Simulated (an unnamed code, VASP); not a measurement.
## MgO: VASP beside the unnamed code

Contents of INCAR:

```
PREC = Accurate
ENCUT = 600
EDIFF = 1E-6
ISMEAR = 0
SIGMA = 0.05
LREAL = False
LASPH = True
NELM = 120
ALGO = Normal
ISIF = 2
LWAVE = False
LCHARG = True
GGA = CA
LELF = True
LVHAR = True
NBANDS = 24
GGA_COMPAT = False
```

The input KPOINTS:

```
regular mesh
0
Gamma
  12 12 6
```

Contents of POSCAR:

```
MgO
1.0
    3.4863778627      0.0000000000      0.0000000000
   -1.7431889314      3.0192917963      0.0000000000
    0.0000000000      0.0000000000      4.1780412200
Mg O
2 2
Direct
    0.6666666667      0.3333333333      0.7500000000
    0.3333333333      0.6666666667      0.2500000000
    0.6666666667      0.3333333333      0.2500000000
    0.3333333333      0.6666666667      0.7500000000
```

Input for the unnamed code:

```yaml
crystal:
  lattice:
    - [3.4863778627, 0.0, 0.0]
    - [-1.7431889314, 3.0192917963, 0.0]
    - [0.0, 0.0, 4.17804122]
  atoms:
    - { symbol: Mg, position: [0.6666666667, 0.3333333333, 0.75] }
    - { symbol: Mg, position: [0.3333333333, 0.6666666667, 0.25] }
    - { symbol: O, position: [0.6666666667, 0.3333333333, 0.25] }
    - { symbol: O, position: [0.3333333333, 0.6666666667, 0.75] }
basis:
  ecutwfc: 420
kpoints:
  mp_grid: { grid: [12, 12, 6] }
hamiltonian:
  xc: lda
scf:
  occupations: { method: gaussian, width: 0.05 }
output:
  forces: true
  stress: true
  eigenvalues: true
```

Alike in both runs: task single point; functional LDA; k mesh 12 × 12 × 6; occupations gaussian, width 0.05 eV; no spin polarisation.

|  | VASP | unnamed code |
| --- | --- | --- |
| version | VASP 6.6.1 | unnamed code |
| potentials or method | VASP PAW LDA potentials, release 64 (Mg_sv, O), cutoff 600 eV | scalar-relativistic, plane waves, PAW |
| valence electrons in the cell | 32 | 32 |

The unnamed code gave:

| Item | Value |
| --- | --- |
| gap on the k mesh at the Fermi level (eV) | 3.34 |
| least direct gap on the mesh (eV) | 3.34 |

**Question.** What did VASP give for the same quantities?

**Answer.** gap on the k mesh at the Fermi level (eV): 3.35; least direct gap on the mesh (eV): 3.35.

LDA's correlation is that of Perdew and Zunger in VASP and of Perdew and Wang (1992) in the unnamed code.

Noted on VASP's run: the cutoff is short for stress, so the pressure is rough.

A closer look at the VASP input:

There is a fault in the input of the VASP run above. ENCUT = 600 eV leaves little margin over the default cutoff (ENMAX) of the Mg_sv potential. An incomplete basis shows most in the stress, where it acts as a false pressure (Pulay stress), and so also in a relaxed cell. The usual choice for stresses is about 1.3 times the largest ENMAX.

The run was repeated with this line in the INCAR, and nothing else changed:

```
ENCUT = 650
```

|  | first run | second run |
| --- | --- | --- |
| pressure (GPa) | -3.73 | -4.04 |
| gap on the k mesh (eV) | 3.35 | 3.35 |

With the change the pressure falls by 0.31 GPa. As far as this setting goes, the second run's values are the better ones. The other settings and the input cell are as before, and weren't tested.

Both runs used VASP 6.6.1, the later one in a build with local bug fixes that don't change this comparison.

Command lines:

- VASP: `mpirun -np 1 vasp_std > vasp.out`
- unnamed code: `dft run input.yaml --threads 1 --pin off --max-ram 2560MiB --backend cpu --events-out ev --progress --plain --runs-dir out`
